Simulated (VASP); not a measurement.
# HfO2: relaxation of cell and atoms with PBEsol

The system is HfO2, a slab with vacuum.

```
Hf O
1.0
     3.25233    0.00000    0.00000
    -1.62617    2.81660    0.00000
     0.00000    0.00000   29.27600
Hf O
1 2
Direct
  0.00000 0.00000 0.30742
  0.33333 0.66667 0.34054
  0.66667 0.33333 0.27430
```

```
Program                : VASP 6.6.1
Task                   : relaxation of cell and atoms
Functional             : PBEsol
Potentials or basis    : VASP PAW PBE potentials, release 64 (Hf_pv, O)
Cutoff                 : 600 eV
k mesh                 : 12 × 12 × 1
Occupations            : fermi-dirac, width 0.02 eV
Spin                   : no spin polarisation
Dipole correction      : yes
Further INCAR settings : ALGO = Normal; EDIFF = 1e-06; IBRION = 2; EDIFFG = -0.005; NSW = 80; ISIF = 3
```

```
Relaxed volume                        : 21.87 Å³/atom
Relaxed cell                          : a = 3.207 Å, b = 3.207 Å, c = 7.365 Å, α = 90.00°, β = 90.00°, γ = 120.00°
Space group after relaxing (to 0.1 Å) : P-3m1 (No. 164)
Largest force after relaxing          : 0.004 eV/Å
Band gap on the k mesh                : 4.93 eV (least direct gap 5.18 eV)
```

Forces on the atoms (eV/Å):
```
Hf   0.000  0.000  0.000
O    0.000  0.000 -0.004
O    0.000  0.000  0.004
```

Final structure:
```
CELL_PARAMETERS angstrom
3.20750 0.00000 0.00000
-1.60375 2.77778 0.00000
0.00000 0.00000 7.36506
ATOMIC_POSITIONS crystal
Hf 0.00000 0.00000 0.30742
O 0.33333 0.66667 0.17720
O 0.66667 0.33333 0.43764
```

Levels at points of the mesh, in eV from the valence-band top:
| k point | band 7 | band 8 | band 9 | band 10 | band 11 | band 12 | band 13 | band 14 | band 15 |
| --- | --- | --- | --- | --- | --- | --- | --- | --- | --- |
| (0.00, 0.00, 0.00) | -3.72 | -3.34 | -0.68 | -0.24 | -0.24 | 5.22 | 5.22 | 5.55 | 7.52 |
| (0.50, 0.00, 0.00) | -2.62 | -1.82 | -1.33 | -0.96 | -0.43 | 4.93 | 6.19 | 7.34 | 10.20 |

Wall time 40 min on 1 thread of AMD EPYC 9R45 96-Core Processor (Zen 5), on a shared host, peak memory 0.64 GiB.

Caveat: the volume moved by over 15 % at a fixed basis, so the end points are rough; the PAW data sets were made with another functional, which shifts forces and pressure a little; spin-orbit coupling is left out, which moves the levels of the heavy elements.

Checking the settings:

There is a fault in the input of the VASP run above. ISIF = 3 relaxes the whole cell, including the vector across the vacuum. That length has no physical value to relax to, so the relaxed volume means nothing, and if the vacuum shrinks the periodic images begin to interact. Only the in-plane vectors should relax.

So the calculation was run again with this line in the INCAR, all else as before:

```
LATTICE_CONSTRAINTS = .TRUE. .TRUE. .FALSE.
```

|  | first run | second run |
| --- | --- | --- |
| length of the vector across the vacuum (Å) | 7.365 | 29.276 |
| relaxed length of the first cell vector (Å) | 3.207 | 3.206 |
| relaxed length of the second cell vector (Å) | 3.207 | 3.206 |
| gap on the k mesh (eV) | 4.93 | 4.93 |

The first run's third vector and volume are artefacts of the relaxation. The in-plane vectors agree to 0.002 Å, so those stand.

Both runs used VASP 6.6.1, the later one in a build with local bug fixes that don't change this comparison. The second took 5.0 min on one core of an Intel Xeon 6975P-C, on a shared host.

The calculation was launched with:

```sh
cat potpaw_PBE.64/Hf_pv/POTCAR potpaw_PBE.64/O/POTCAR > POTCAR
mpirun -np 1 vasp_std > vasp.out
```
